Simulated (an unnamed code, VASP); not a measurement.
# Cross-check of ZnSnN2 between VASP and the unnamed code

Wanted: the spread between two codes on one cell, functional and k mesh. The cell is taken from a series of runs on this material, whose earlier steps may have relaxed, scaled, displaced or heated it; both programs get it as it stands.

Method: plane waves, with VASP 6.6.1 beside it; G0W0 gap at PBEsol, in the unnamed code.

### Step 1. The starting structure

Symmetry: Pna2_1, No. 33, orthorhombic system. The conventional cell has a = 5.854 Å, b = 6.737 Å, c = 5.481 Å, α = 90.00°, β = 90.00°, γ = 90.00°. Nearest to Zn lie 4 N at 2.05 to 2.07 Å. Nearest to Sn lie 4 N at 2.06 to 2.08 Å. Nearest to N lie 2 Zn at 2.05 to 2.07 Å and 2 Sn at 2.07 to 2.08 Å. N has 2 Zn at 2.05 Å and 2 Sn at 2.06 to 2.07 Å nearest. Farther neighbours and most contacts between anions are not listed.

Structure file:

```xyz
16
Lattice="5.8543 0.0000 0.0000 0.0000 6.7375 0.0000 0.0000 0.0000 5.4806" Properties=species:S:1:pos:R:3 pbc="T T T"
Zn    3.4134    5.8949    5.4741
Zn    2.4409    0.8426    2.7338
Zn    5.3680    2.5262    2.7338
Zn    0.4863    4.2113    5.4741
Sn    3.4447    2.5270    5.4766
Sn    2.4096    4.2105    2.7363
Sn    5.3368    5.8957    2.7363
Sn    0.5175    0.8418    5.4766
N     3.4095    2.5223    2.0736
N     2.4448    4.2152    4.8139
N     5.3719    5.8910    4.8139
N     0.4824    0.8464    2.0736
N     3.3938    5.9006    2.0473
N     2.4605    0.8369    4.7876
N     5.3876    2.5318    4.7876
N     0.4667    4.2056    2.0473
```

### Step 2. VASP: G0W0 gap, PBEsol

Quasiparticle shifts depend on high empty states and on the cores, so they are the hardest test of two PAW sets.

Lines of VASP's logs that name or quote its potential files are left out.

The run reads the wave functions of an earlier VASP run, which isn't shown here.

INCAR reads:

```
SYSTEM = ZnSnN2
PREC = Accurate
ENCUT = 450
ISMEAR = 0
SIGMA = 0.01
LREAL = .FALSE.
GGA = PS
NBANDS = 578
ALGO = EVGW0
NELMGW = 1
ENCUTGW = 100
NOMEGA = 64
PRECFOCK = Fast
NBANDSGW = 96
LWAVE = .FALSE.
LCHARG = .FALSE.
```

POSCAR reads:

```
ZnSnN2
1.0
    5.8542731000      0.0000000000      0.0000000000
    0.0000000000      6.7374542000      0.0000000000
    0.0000000000      0.0000000000      5.4805833100
Zn Sn N
4 4 8
Direct
    0.5830626200      0.8749452500      0.9988123700
    0.4169373800      0.1250547500      0.4988123700
    0.9169373800      0.3749452500      0.4988123700
    0.0830626200      0.6250547500      0.9988123700
    0.5884004200      0.3750626400      0.9992746000
    0.4115995800      0.6249373600      0.4992746000
    0.9115995800      0.8750626400      0.4992746000
    0.0884004200      0.1249373600      0.9992746000
    0.5823959500      0.3743669400      0.3783547300
    0.4176040500      0.6256330600      0.8783547300
    0.9176040500      0.8743669400      0.8783547300
    0.0823959500      0.1256330600      0.3783547300
    0.5797158200      0.8757858300      0.3735593100
    0.4202841800      0.1242141700      0.8735593100
    0.9202841800      0.3757858300      0.8735593100
    0.0797158200      0.6242141700      0.3735593100
```

KPOINTS reads:

```
Automatic mesh
0
Gamma
2 2 2
0 0 0
```

PAW data sets: Zn_sv_GW, Sn_d_GW and N_GW (PBE family, release 64).

The run is started by

```sh
export OMP_NUM_THREADS=3
mpirun -np 1 vasp_std
```

Numbers of over 12 decimals in the logs are rounded to 6 here.

The program printed:

```text
[banner, memory and clock lines left out]
running    1 mpi-ranks, on    1 nodes
 distrk:  each k-point on    1 cores,    1 groups
 distr:  one band on    1 cores,    1 groups
 Offloading initialized ...    1 GPUs detected
 POSCAR found type information on POSCAR ZnSnN
 POSCAR found :  3 types and      16 ions
|                                                                             |
|               ----> ADVICE to this user running VASP <----                  |
|                                                                             |
|     You enforced a specific xc type in the INCAR file but a different       |
|     [... a line on the potential file left out ...]
|     I HOPE YOU KNOW WHAT YOU ARE DOING!                                     |
|                                                                             |

|                                                                             |
|           W    W    AA    RRRRR   N    N  II  N    N   GGGG   !!!           |
|           W    W   A  A   R    R  NN   N  II  NN   N  G    G  !!!           |
|           W    W  A    A  R    R  N N  N  II  N N  N  G       !!!           |
|           W WW W  AAAAAA  RRRRR   N  N N  II  N  N N  G  GGG   !            |
|           WW  WW  A    A  R   R   N   NN  II  N   NN  G    G                |
|           W    W  A    A  R    R  N    N  II  N    N   GGGG   !!!           |
|                                                                             |
|     The default for ENCUTGWSOFT is different in this version of VASP.       |
|     please manually set ENCUTGWSOFT =100 in the INCAR file.                 |
|                                                                             |

 LDA part: xc-table for (Slater+PW92), standard interpolation
 found WAVECAR, reading the header
 POSCAR, INCAR and KPOINTS ok, starting setup
 FFT: planning ... GRIDC
 FFT: planning ... GRID_SOFT
 FFT: planning ... GRID
 reading WAVECAR
 the WAVECAR file was read successfully
 initial charge from wavefunction

 The Fermi energy was updated, please check that it is located mid-gap
 values below the HOMO (VB) or above the LUMO (CB) will cause erroneous energies
 E-fermi :   4.9228

 calculate exact exchange contribution
 the WAVEDER file was read successfully
|                                                                             |
|           W    W    AA    RRRRR   N    N  II  N    N   GGGG   !!!           |
|           W    W   A  A   R    R  NN   N  II  NN   N  G    G  !!!           |
|           W    W  A    A  R    R  N N  N  II  N N  N  G       !!!           |
|           W WW W  AAAAAA  RRRRR   N  N N  II  N  N N  G  GGG   !            |
|           WW  WW  A    A  R   R   N   NN  II  N   NN  G    G                |
|           W    W  A    A  R    R  N    N  II  N    N   GGGG   !!!           |
|                                                                             |
|     Automatic setting of frequency mesh for GW failed. Frequency mesh       |
|     properly not suitable for determining QP energies. Consider             |
|     increasing number of kpoints.                                           |
|                                                                             |

energies w=
    0.000    0.000    1.312    0.000    2.621    0.000    3.924    0.000
    5.220    0.000    6.505    0.000    7.779    0.000    9.039    0.000
   10.284    0.000   11.513    0.000   12.727    0.000   13.924    0.000
   15.105    0.000   16.271    0.000   17.423    0.000   18.561    0.000
   19.686    0.000   20.801    0.000   21.907    0.000   23.005    0.000
   24.097    0.000   25.186    0.000   26.273    0.000   27.361    0.000
   28.452    0.000   29.548    0.000   30.652    0.000   31.767    0.000
   32.895    0.000   34.040    0.000   35.206    0.000   36.394    0.000
   37.611    0.000   38.859    0.000   40.144    0.000   41.471    0.000
   42.845    0.000   44.273    0.000   45.762    0.000   47.320    0.000
   48.957    0.000   50.683    0.000   52.511    0.000   54.454    0.000
   56.529    0.000   58.754    0.000   61.154    0.000   63.755    0.000
   66.588    0.000   69.694    0.000   73.121    0.000   76.927    0.000
   81.186    0.000   85.991    0.000   91.460    0.000   97.749    0.000
  105.064    0.000  113.681    0.000  123.987    0.000  136.531    0.000
  152.127    0.000  172.033    0.000  198.298    0.000  234.500    0.000
 responsefunction array rank=     508
 LDA part: xc-table for (Slater+PW92), standard interpolation

 allocating  64 responsefunctions rank=   508
 shmem allocating  64 responsefunctions rank=   508
 response function shared by NCSHMEM nodes    1
 Doing            64  frequencies on each core in blocks of            64
NQ=   1    0.0000    0.0000    0.0000,
|.........|.........|.........|.........|.........|.........|.........|.........
 performed       1577000 updates of chi_q(r,r)
 total number of BLAS operations       3092.66 Gflops
NQ=   2    0.5000    0.0000    0.0000,
|.........|.........|.........|.........|.........|.........|.........|.........
 performed       3154000 updates of chi_q(r,r)
 total number of BLAS operations       6073.89 Gflops
NQ=   3    0.0000    0.5000    0.0000,
|.........|.........|.........|.........|.........|.........|.........|.........
 performed       4731000 updates of chi_q(r,r)
 total number of BLAS operations       9055.11 Gflops
NQ=   4    0.5000    0.5000    0.0000,
|.........|.........|.........|.........|.........|.........|.........|.........
 performed       6308000 updates of chi_q(r,r)
 total number of BLAS operations      12312.35 Gflops
NQ=   5    0.0000    0.0000    0.5000,
|.........|.........|.........|.........|.........|.........|.........|.........
 performed       7885000 updates of chi_q(r,r)
 total number of BLAS operations      15124.29 Gflops
NQ=   6    0.5000    0.0000    0.5000,
|.........|.........|.........|.........|.........|.........|.........|.........
 performed       9462000 updates of chi_q(r,r)
 total number of BLAS operations      18130.10 Gflops
NQ=   7    0.0000    0.5000    0.5000,
|.........|.........|.........|.........|.........|.........|.........|.........
 performed      11039000 updates of chi_q(r,r)
 total number of BLAS operations      20942.04 Gflops
NQ=   8    0.5000    0.5000    0.5000,
|.........|.........|.........|.........|.........|.........|.........|.........
 performed      12616000 updates of chi_q(r,r)
 total number of BLAS operations      23947.85 Gflops
 resolving degeneracies of screened two electron integrals

 calculate QP shifts <psi_nk| G(iteration)W_0 |psi_nk>: iteration 1
 entering main loop
```

OUTCAR, selected parts (step 2):

```text
ion  position               nearest neighbor table
   1  0.583  0.875  0.999-  10 2.05  14 2.05  13 2.05  11 2.07
   2  0.417  0.125  0.499-   9 2.05  13 2.05  14 2.05  12 2.07
   3  0.917  0.375  0.499-  12 2.05  16 2.05  15 2.05   9 2.07
   4  0.083  0.625  0.999-  11 2.05  15 2.05  16 2.05  10 2.07
   5  0.588  0.375  0.999-  15 2.06  10 2.07  14 2.07   9 2.08
   6  0.412  0.625  0.499-  16 2.06   9 2.07  13 2.07  10 2.08
   7  0.912  0.875  0.499-  13 2.06  12 2.07  16 2.07  11 2.08
   8  0.088  0.125  0.999-  14 2.06  11 2.07  15 2.07  12 2.08
   9  0.582  0.374  0.378-   2 2.05   3 2.07   6 2.07   5 2.08
  10  0.418  0.626  0.878-   1 2.05   4 2.07   5 2.07   6 2.08
  11  0.918  0.874  0.878-   4 2.05   1 2.07   8 2.07   7 2.08
  12  0.082  0.126  0.378-   3 2.05   2 2.07   7 2.07   8 2.08
  13  0.580  0.876  0.374-   2 2.05   1 2.05   7 2.06   6 2.07
  14  0.420  0.124  0.874-   1 2.05   2 2.05   8 2.06   5 2.07
  15  0.920  0.376  0.874-   4 2.05   3 2.05   5 2.06   8 2.07
  16  0.080  0.624  0.374-   3 2.05   4 2.05   6 2.06   7 2.07

  LATTYP: Found a simple orthorhombic cell.
 ALAT       =     5.4805833100
 B/A-ratio  =     1.0681843097
 C/A-ratio  =     1.2293315910

 Subroutine GETGRP returns: Found  4 space group operations
 (whereof  1 operations were pure point group operations)

The static configuration has the point symmetry C_1 .
 The point group associated with its full space group is C_2v.

 Found      8 irreducible k-points:

   k-points           NKPTS =      8   k-points in BZ     NKDIM =      8   number of bands    NBANDS=    578

   dimension x,y,z NGX =    42 NGY =   48 NGZ =   40
   dimension x,y,z NGXF=    84 NGYF=   96 NGZF=   80

   ENCUT  =  450.0 eV  33.07 Ry    5.75 a.u.  10.13 11.65  9.48*2*pi/ulx,y,z

   NELECT =     176.0000    total number of electrons

  energy-cutoff  :      450.00
  volume of cell :      216.17
      direct lattice vectors                 reciprocal lattice vectors
     5.854273100  0.000000000  0.000000000     0.170815400  0.000000000  0.000000000
     0.000000000  6.737454200  0.000000000     0.000000000  0.148424015  0.000000000
     0.000000000  0.000000000  5.480583310     0.000000000  0.000000000  0.182462330

 k-points in reciprocal lattice and weights: Automatic mesh
   0.00000000  0.00000000  0.00000000       0.125
   0.50000000  0.00000000  0.00000000       0.125
   0.00000000  0.50000000  0.00000000       0.125
   0.50000000  0.50000000  0.00000000       0.125
   0.00000000  0.00000000  0.50000000       0.125
   0.50000000  0.00000000  0.50000000       0.125
   0.00000000  0.50000000  0.50000000       0.125
   0.50000000  0.50000000  0.50000000       0.125

 E-fermi :   4.9228

 QP shifts <psi_nk| G(iteration)W_0 |psi_nk>: iteration 1
 for sc-GW calculations column KS-energies equals QP-energies in previous step
 and V_xc(KS)=  KS-energies - (<T + V_ion + V_H > + <T+V_H+V_ion>^1  + <V_x>^1)
 k-point   1 :       0.0000    0.0000    0.0000
  band No.  KS-energies  QP-energies   sigma(KS)   V_xc(KS)     V^pw_x(r,r')   Z            occupation Imag(sigma)
    ...
     85       4.0629       3.5010     -19.3574     -18.6232     -23.2468       0.7653       2.0000       0.5155
     86       4.7711       4.4436     -19.2961     -18.8692     -22.6982       0.7672       2.0000       0.4430
     87       4.8127       4.4219     -19.7131     -19.2032     -23.2299       0.7664       2.0000       0.4499
     88       4.8538       4.5322     -19.6137     -19.1944     -23.0855       0.7670       2.0000       0.4417
     89       4.9919       5.5499     -12.8463     -13.5437      -9.6525       0.8002       0.0000      -0.2871
     90       7.5676       8.3753     -12.4351     -13.4403      -8.4051       0.8036       0.0000      -0.3851
     91       8.4757       9.4187     -13.3467     -14.5374      -9.2351       0.7920       0.0000      -0.4248
     92       9.0268       9.6710     -11.4300     -12.2235      -7.3247       0.8118       0.0000      -0.4190
    ...

 k-point   2 :       0.5000    0.0000    0.0000
  band No.  KS-energies  QP-energies   sigma(KS)   V_xc(KS)     V^pw_x(r,r')   Z            occupation Imag(sigma)
    ...
     85       4.2127       3.7821     -18.9410     -18.3801     -22.5355       0.7676       2.0000       0.4813
     86       4.2127       3.7821     -18.9410     -18.3801     -22.5355       0.7676       2.0000       0.4813
     87       4.4672       4.0487     -19.4940     -18.9478     -23.1915       0.7664       2.0000       0.4793
     88       4.4672       4.0487     -19.4940     -18.9478     -23.1915       0.7664       2.0000       0.4793
     89       7.3418       8.0954     -13.7287     -14.6831     -10.2433       0.7896       0.0000      -0.3525
     90       7.3418       8.0954     -13.7287     -14.6831     -10.2433       0.7896       0.0000      -0.3525
     91       8.5966       9.4638     -12.9231     -14.0104      -8.8059       0.7976       0.0000      -0.4206
     92       8.5966       9.4638     -12.9231     -14.0104      -8.8059       0.7976       0.0000      -0.4206
    ...

 k-point   3 :       0.0000    0.5000    0.0000
  band No.  KS-energies  QP-energies   sigma(KS)   V_xc(KS)     V^pw_x(r,r')   Z            occupation Imag(sigma)
    ...
     85       4.2617       3.8079     -19.3221     -18.7307     -22.9418       0.7675       2.0000       0.4767
     86       4.2617       3.8079     -19.3221     -18.7307     -22.9418       0.7675       2.0000       0.4767
     87       4.4330       3.9982     -19.2090     -18.6422     -22.8218       0.7670       2.0000       0.4761
     88       4.4330       3.9982     -19.2090     -18.6422     -22.8218       0.7670       2.0000       0.4761
     89       7.1224       7.8657     -14.0262     -14.9681     -10.7815       0.7891       0.0000      -0.3293
     90       7.1224       7.8657     -14.0262     -14.9681     -10.7815       0.7891       0.0000      -0.3293
     91       9.3749       9.9952     -11.3528     -12.1199      -7.2264       0.8086       0.0000      -0.4373
     92       9.3749       9.9952     -11.3528     -12.1199      -7.2264       0.8086       0.0000      -0.4373
    ...

 k-point   4 :       0.5000    0.5000    0.0000
  band No.  KS-energies  QP-energies   sigma(KS)   V_xc(KS)     V^pw_x(r,r')   Z            occupation Imag(sigma)
    ...
     85       4.0119       3.4595     -19.3461     -18.6258     -23.1807       0.7669       2.0000       0.5081
     86       4.0119       3.4595     -19.3461     -18.6258     -23.1807       0.7669       2.0000       0.5081
     87       4.0141       3.4951     -18.9434     -18.2665     -22.7167       0.7668       2.0000       0.5076
     88       4.0141       3.4951     -18.9434     -18.2665     -22.7167       0.7668       2.0000       0.5076
     89       7.9134       8.7971     -13.7737     -14.8950      -9.9693       0.7881       0.0000      -0.3957
     90       7.9134       8.7971     -13.7737     -14.8950      -9.9693       0.7881       0.0000      -0.3957
     91       8.5285       9.3696     -13.2790     -14.3414      -9.3647       0.7917       0.0000      -0.4136
     92       8.5285       9.3696     -13.2790     -14.3414      -9.3647       0.7917       0.0000      -0.4136
    ...

[... 4 further parts left out ...]
```

### A fault in the set-up: too few frequencies

One thing was left open. The log of VASP's run of step 2 says:

```text
 -----------------------------------------------------------------------------
|                                                                             |
|           W    W    AA    RRRRR   N    N  II  N    N   GGGG   !!!           |
|           W    W   A  A   R    R  NN   N  II  NN   N  G    G  !!!           |
|           W    W  A    A  R    R  N N  N  II  N N  N  G       !!!           |
|           W WW W  AAAAAA  RRRRR   N  N N  II  N  N N  G  GGG   !            |
|           WW  WW  A    A  R   R   N   NN  II  N   NN  G    G                |
|           W    W  A    A  R    R  N    N  II  N    N   GGGG   !!!           |
|                                                                             |
|     Automatic setting of frequency mesh for GW failed. Frequency mesh       |
|     properly not suitable for determining QP energies. Consider             |
|     increasing number of kpoints.                                           |
|                                                                             |
 -----------------------------------------------------------------------------
```

The input set NOMEGA = 64 and nothing else about the grid, which reaches 234 eV with a spacing of 1.25 eV near 10 eV. Its first step, 1.31 eV, is too large beside a starting gap of 0.14 eV. The warning suggests more k points, but the grid itself can be refined on the same mesh. A coarse grid also brings a wide broadening, because the default CSHIFT goes as OMEGAMAX/NOMEGA, and that shifts the quasiparticle levels.

The rerun takes more frequencies, sets the end of the grid's dense part (OMEGAMAX), and fixes CSHIFT so that grid and broadening can be tested one at a time. After a fresh ground state and empty bands, the GW step runs with these changes:

```diff
-NOMEGA = 64
+NOMEGA = 768
+MAXMEM = 1400
+OMEGAMAX = 30
+CSHIFT = 0.2
```

MAXMEM only caps each rank's memory. Started by `mpirun -np 17 vasp_std`, it gives these band edges in OUTCAR:

```text
 k-point   1 :       0.0000    0.0000    0.0000
  band No.  KS-energies  QP-energies   sigma(KS)   V_xc(KS)     V^pw_x(r,r')   Z            occupation Imag(sigma)
    ...
     88       4.8538       4.7098     -19.3944     -19.1946     -23.0856       0.7203       2.0000       0.0509
     89       4.9918       5.3800     -13.0272     -13.5438      -9.6525       0.7514       0.0000      -0.0422
```

One finer run alone wouldn't show convergence, so it is part of a series:

| run | NOMEGA | OMEGAMAX (eV) | CSHIFT (eV) | spacing near 10 eV (eV) | grid warning | gap (eV) |
| --- | --- | --- | --- | --- | --- | --- |
| first run | 64 | default | default | 1.25 | yes | 1.018 |
| the same again | 64 | default | default | 1.25 | yes | 1.018 |
| test | 192 | 30 | 0.4 | 0.12 | yes | 0.699 |
| test | 192 | 30 | 0.2 | 0.12 | yes | 0.673 |
| test | 384 | 30 | 0.2 | 0.06 | yes | 0.672 |
| rerun | 768 | 30 | 0.2 | 0.05 | no | 0.670 |

Doubling the grid from 384 to 768 points moves the gap by 2 meV, and the warning is gone. By the logs the larger grid is hardly any finer near 10 eV, so it doesn't test the spacing there. Halving the broadening from 0.4 to 0.2 eV moves it by 25 meV. Apart from that spacing, the rerun is converged in the frequency integration to about 0.02 eV. Differences are taken before rounding. The first run was on 1 × NVIDIA H100 80GB HBM3 (shared with other runs) with 1 MPI rank × 3 threads of AMD EPYC 7R13 (Zen 3), shared host. The new runs used another build of VASP 6.6.1, on 17 MPI ranks of AMD EPYC (Zen 3) in a virtual machine, shared host.

The quasiparticle gap on this mesh is 0.67 eV, not 1.02 eV: the first grid put it 0.35 eV (52 %) too high. Any other number that rests on VASP's first quasiparticle levels is still that of the coarse grid. The reruns keep the bands, response cutoff and k mesh of the first, so they say nothing about convergence in those.

(Part 1 of 2 ends here.)

[Lines on the potential files, build, host, timing and source positions are cut from VASP's logs without a mark.]

[Logs are printed without paths, hosts, clocks, repeated set-up lines and the standing remarks that a program may print on its own settings, such as how far it seeks lower states.]

[Hosts, paths, dates, database ids (printed as entryN), source tags and the programs' standing remarks are cut or masked in the printed files.]
